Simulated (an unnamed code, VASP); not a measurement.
# SnTeS in two plane-wave programs, part 3 of 3

Wanted: the spread between two codes on one cell, functional and k mesh. The cell is taken from a series of runs on this material, whose earlier steps may have relaxed, scaled, displaced or heated it; both programs get it as it stands.

VASP 6.6.1 and the unnamed code.

So far: The structure; the unnamed code: zone-centre phonons, PBE, pair 1; VASP: zone-centre phonons, PBE, pair 1; Side by side.

**5. VASP: zone-centre phonons, PBE, pair 2**

Level of this step: PBE; plane waves and PAW (Sn_d, S, Te) (VASP).

Second derivatives magnify differences that forces hide, and they need a tight electronic threshold.

The input, INCAR:

```
SYSTEM = SnTeS
PREC = Accurate
ENCUT = 500
EDIFF = 1E-08
NELM = 120
ISMEAR = 1
SIGMA = 0.2
LREAL = .FALSE.
ALGO = Normal
GGA = PE
NBANDS = 19
LORBIT = 11
LWAVE = .FALSE.
LCHARG = .FALSE.
ISIF = 2
LDIPOL = .TRUE.
IDIPOL = 3
DIPOL = 0.5 0.5 0.332
LVHAR = .TRUE.
IBRION = 8
LASPH = .TRUE.
GGA_COMPAT = .FALSE.
NELMDL = -8
KPAR = 2
```

The input, POSCAR:

```
SnTeS
1.0
    4.0898458039      0.0000000000      0.0000000000
   -2.0449229019      3.5419103638      0.0000000000
    0.0000000000      0.0000000000     30.0000000000
Sn S Te
1 1 1
Direct
    0.0000000000      0.0000000000      0.3366337984
    0.3333333333      0.6666666667      0.3823854216
    0.6666666667      0.3333333333      0.2776474468
```

The input, KPOINTS:

```
Automatic mesh
0
Gamma
12 12 1
0 0 0
```

PAW data sets: Sn_d, S and Te (PBE family, release 64).

The run is started by

```sh
$ mpirun -np 2 vasp_std
```

Numbers of over 12 decimals in the logs are rounded to 6 here.

The log of the run:

```text
[... set-up lines as in an earlier step ...]
 entering main loop
       N       E                     dE             d eps       ncg     rms          rms(c)
DAV:   1     0.165365395183E+03    0.16537E+03   -0.99353E+03   866   0.960E+02
DAV:   2     0.844260592421E+01   -0.15692E+03   -0.15393E+03   965   0.210E+02
DAV:   3    -0.111662023831E+02   -0.19609E+02   -0.19469E+02   925   0.825E+01
DAV:   4    -0.118173746965E+02   -0.65117E+00   -0.64981E+00   986   0.183E+01
[...]
DAV:  30    -0.114260909013E+02   -0.20856E-07    0.37087E-10   753   0.383E-05    0.184E-05
DAV:  31    -0.114260909130E+02   -0.11751E-07    0.44029E-10   653   0.223E-05    0.122E-05
DAV:  32    -0.114260909228E+02   -0.97484E-08    0.41876E-10   691   0.222E-05
   1 F= -.11426091E+02 E0= -.11426856E+02  d E =0.229552E-02
 Linear response reoptimize wavefunctions to high precision
DAV:   1    -0.114260909250E+02   -0.22533E-08    0.46904E-10   672   0.114E-05
DAV:   2    -0.114260909250E+02    0.10914E-10    0.48469E-10   502   0.488E-06
 Linear response DOF=           6
 Linear response progress:
[...]
RMM:  11    -0.446064754414E-01   -0.21313E-07    0.17972E-08  5816   0.220E-05    0.413E-06
RMM:  12    -0.446065107493E-01   -0.35308E-07   -0.20134E-08  6090   0.101E-05    0.177E-06
RMM:  13    -0.446065114404E-01   -0.69102E-09    0.31501E-09  5519   0.565E-06    0.495E-07
 first order change of Fermi-energy  -0.49071E-04
 force on displaced ion       3 direction 1 :  -2.033  -0.000   0.000
 Linear response progress:
  Degree of freedom:   6/  6
       N       E                     dE             d eps       ncg     rms          rms(c)
RMM:   1    -0.773123997609E-01   -0.77312E-01    0.31322E-02  1605   0.132E+00
RMM:   2    -0.694013061985E-01    0.79111E-02   -0.67038E-03  1455   0.403E-01    0.170E-01
RMM:   3    -0.685635417938E-01    0.83776E-03   -0.41176E-03  1394   0.241E-01    0.138E-01
RMM:   4    -0.675741857831E-01    0.98936E-03   -0.49530E-04  1313   0.102E-01    0.555E-02
[...]
RMM:  24    -0.678690679990E-01   -0.14094E-07    0.49089E-09  1043   0.329E-06    0.372E-07
RMM:  25    -0.678690942000E-01   -0.26201E-07    0.11529E-09  1190   0.372E-06    0.159E-07
RMM:  26    -0.678690979739E-01   -0.37739E-08   -0.11506E-09   920   0.301E-06    0.110E-07
 first order change of Fermi-energy  -0.17197E+01
 force on displaced ion       3 direction 3 :  -0.000  -0.000  -6.297
 Linear response finished
```

OUTCAR, selected parts (step 5):

```text
  Total       -2.1014405     -2.1014405     -0.0011052     -0.0000000     -0.0000000     -0.0000000
  in kB       -7.7475061     -7.7475061     -0.0040746     -0.0000000     -0.0000000     -0.0000000
  external PRESSURE =      -5.1663623 kB  Pullay stress =       0.0000000 kB

 POSITION                                       TOTAL-FORCE (eV/Angst)
 -----------------------------------------------------------------------------------
      0.00000      0.00000     10.09901         0.000000     -0.000000      0.001572
     -0.00000      2.36127     11.47156        -0.000000     -0.000000      0.004418
      2.04492      1.18064      8.32942        -0.000000      0.000000     -0.005990
 -----------------------------------------------------------------------------------
    total drift:                               -0.000000     -0.000000      0.000567

[... 1 part as in an earlier step ...]

[... 1 further part left out ...]
```

The gap is read on the k-mesh alone, so it is an upper bound where the band edges lie off the mesh. The gap is under twice the smearing width, so the edge states are partly filled and the run can't tell a small gap from a semimetal. Methfessel-Paxton smearing is not meant for a cell with a gap.

**6. The unnamed code: zone-centre phonons, PBE, pair 2**

The same cell, functional, mesh and smearing now go to the unnamed code, which takes its cutoff from its data sets.

The cell is taken from a series of runs on this material, whose earlier steps may have relaxed, scaled, displaced or heated it; both programs get it as it stands.

The input, input.yaml:

```yaml
crystal:
  lattice:
    - [4.0898458039, 0.0, 0.0]
    - [-2.0449229019, 3.5419103638, 0.0]
    - [0.0, 0.0, 30.0]
  atoms:
    - { symbol: Sn, position: [0.0, 0.0, 0.3366337984] }
    - { symbol: S, position: [0.3333333333, 0.6666666667, 0.3823854216] }
    - { symbol: Te, position: [0.6666666667, 0.3333333333, 0.2776474468] }
  periodic: [true, true, false]
kpoints:
  mp_grid: { grid: [12, 12, 1] }
hamiltonian:
  xc: pbe
  pseudopotentials: { kind: paw, paw: { folder: soft_1 } }
scf:
  occupations: { method: methfessel_paxton, width: 0.2 }
output:
  eigenvalues: true
phonons:
  method: dfpt
```

The run is started by

```sh
$ dft run input.yaml --threads 8 --pin off --max-ram 16384MiB --backend cpu --events-out ev --progress --plain --runs-dir out
```

The log of the run:

```text
[...]
Crystal: 3 atoms, lattice volume = 434.576 Å³
Basis set: ecut = 420 eV, 8429 PW (Γ), exchange–correlation on 60×60×432 points (8 copies of the dense FFT grid, shifted against one another)
Bands: 22, of which v1, the nominal top of the filled ones, is band 18 counted from 1 (17 counted from 0)
Symmetry: 6 space group operations
k-points: 43 of 144 (irreducible under 2 space group operations, time reversal used)
[...]
k-point 2: bands = [... 14 lower, -7.6611, -7.0049, -6.6641, -5.8353, -4.6301, -2.7018, -1.6118, -1.4814]
  k-point 42: bands = [... 14 lower, -9.0122, -8.2029, -6.9625, -6.3446, -4.5749, -1.5529, -0.9475, -0.5244]
[...]
ASR residual: 4.075e-5 → 0.000e0 eV/Å²; symmetrization residual: 1.123e-5 eV/Å²
  ASR residual per site (eV/Å²): 5.76e-6 4.07e-5 2.73e-5
  Γ frequencies (cm⁻¹): 0.00 0.00 0.00 89.48 89.48 124.03 124.03 143.05 255.89
[...]
[key lines of the parts left out:]
SCF converged after 12 iterations
Free energy (F): -13906.736195 eV
Fermi energy:    -5.642165 eV
```

Wall time 96 s (8 threads of Arm Neoverse N1, shared host); peak memory 2 GiB.

**7. Differences**

What differs besides the data sets and the points named for the pairs above, as far as they apply: the data sets hold 36 valence electrons in the unnamed code (on its PAW soft_1 files) and 26 in VASP. Total energies have different zeros and are not compared.

Compared:

```
                              quantity  unnamed  VASP  difference
frequency 1 of the sorted lists (cm⁻¹)     0.0  -46.4       +46.4
```

That frequency is where the two lists differ most. Here are all the zone-centre modes by rising frequency (cm⁻¹; imaginary ones negative). Three are rigid translations and should lie at zero:

```
program                                                      modes
 unnamed     0.0, 0.0, 0.0, 89.5, 89.5, 124.0, 124.0, 143.1, 255.9
   VASP  -46.4, -0.2, -0.2, 89.5, 89.5, 121.9, 121.9, 133.0, 266.0
```

Not compared: the zone-centre modes one by one (VASP has an acoustic mode far from zero). Where the cell holds vacuum, a pressure given here is an average over it and none of the material.

**8. Results**

```
difference in frequency 1 of the sorted lists (zone-centre phonons, PBE, pair 1) : 48 cm⁻¹
difference in frequency 1 of the sorted lists (zone-centre phonons, PBE, pair 2) : 46 cm⁻¹
```

The difference in frequency 1 of the sorted lists is 48 cm⁻¹ (zone-centre phonons, PBE, pair 1). The data sets hold unlike numbers of valence electrons (36 in the unnamed code and 26 in VASP), so part of the differences may come from the potentials. What causes the difference of the zone-centre phonons, PBE, pair 1 pair stays open here. What causes the difference of the zone-centre phonons, PBE, pair 2 pair stays open here. How closely two codes agree says nothing of how well the functional describes the real material.

**A fault in the set-up: the dipole correction in a response run**

Step 3, named below, is in an earlier part.

The input of VASP's phonon run in step 3 combines linear response (IBRION = 8) with the dipole correction (LDIPOL). VASP doesn't warn of that, but in this version the combination can spoil the modes that move atoms along the normal. The modes show it: a free slab can be moved in any direction at no cost, so three of them must be zero, yet only two lie within 10 cm⁻¹ of zero.

The rerun leaves the dipole correction out. Changes to INCAR:

```diff
-LDIPOL = .TRUE.
-IDIPOL = 3
-DIPOL = 0.5 0.5 0.332
-LVHAR = .TRUE.
```

VASP rounds the bands to 24 for these ranks. Before and after:

| run | LDIPOL |
| --- | --- |
| first run | on |
| rerun | off |
| finite displacements | on |

The modes in cm⁻¹, with imaginary ones negative and each column sorted, so that a row need not be the same vibration throughout:

| no. | first run | rerun | finite displacements |
| --- | --- | --- | --- |
| 1 | -47.6 | -0.4 | -0.4 |
| 2 | -0.4 | -0.4 | -0.4 |
| 3 | -0.4 | 0.0 | 0.0 |
| 4 | 87.0 | 87.0 | 87.0 |
| 5 | 87.0 | 87.0 | 87.0 |
| 6 | 127.5 | 127.3 | 127.2 |
| 7 | 127.5 | 127.3 | 127.2 |
| 8 | 129.8 | 140.0 | 140.1 |
| 9 | 272.2 | 262.0 | 262.4 |

Finite displacements (IBRION = 6) are an independent check, and do work with the dipole correction. Row by row, the rerun and that check differ by at most 0.4 cm⁻¹. The first run was on 2 MPI ranks of AMD EPYC 7R43 (Zen 3), shared host. The new runs used another build of VASP 6.6.1, on 16 MPI ranks of AMD EPYC (Zen 3) in a virtual machine, shared host.

Other runs of this study shared this setting, and were rerun too (modes are numbered from the lowest):

| run | quantity | first | rerun |
| --- | --- | --- | --- |
| PBE phonon run, first cell vector 4.090 Å (step 5) | mode 1 (cm⁻¹) | -46.4 | -0.2 |
|  | mode 8 (cm⁻¹) | 133.0 | 142.9 |

Row by row, the first run and the rerun differ most at no. 1 (-47.6 against -0.4 cm⁻¹), no. 8 (129.8 against 140.0 cm⁻¹) and no. 9 (272.2 against 262.0 cm⁻¹). These values supersede the first ones. Other numbers and conclusions above still rest on the first settings, and may be off too.

[Lines on the potential files, build, host, timing and source positions are cut from VASP's logs without a mark.]

[Logs are printed without paths, hosts, clocks, repeated set-up lines and the standing remarks that a program may print on its own settings, such as how far it seeks lower states.]

[Hosts, paths, dates, database ids (printed as entryN), source tags and the programs' standing remarks are cut or masked in the printed files.]

[VASP runs that did not converge can be left out without a line of their own.]
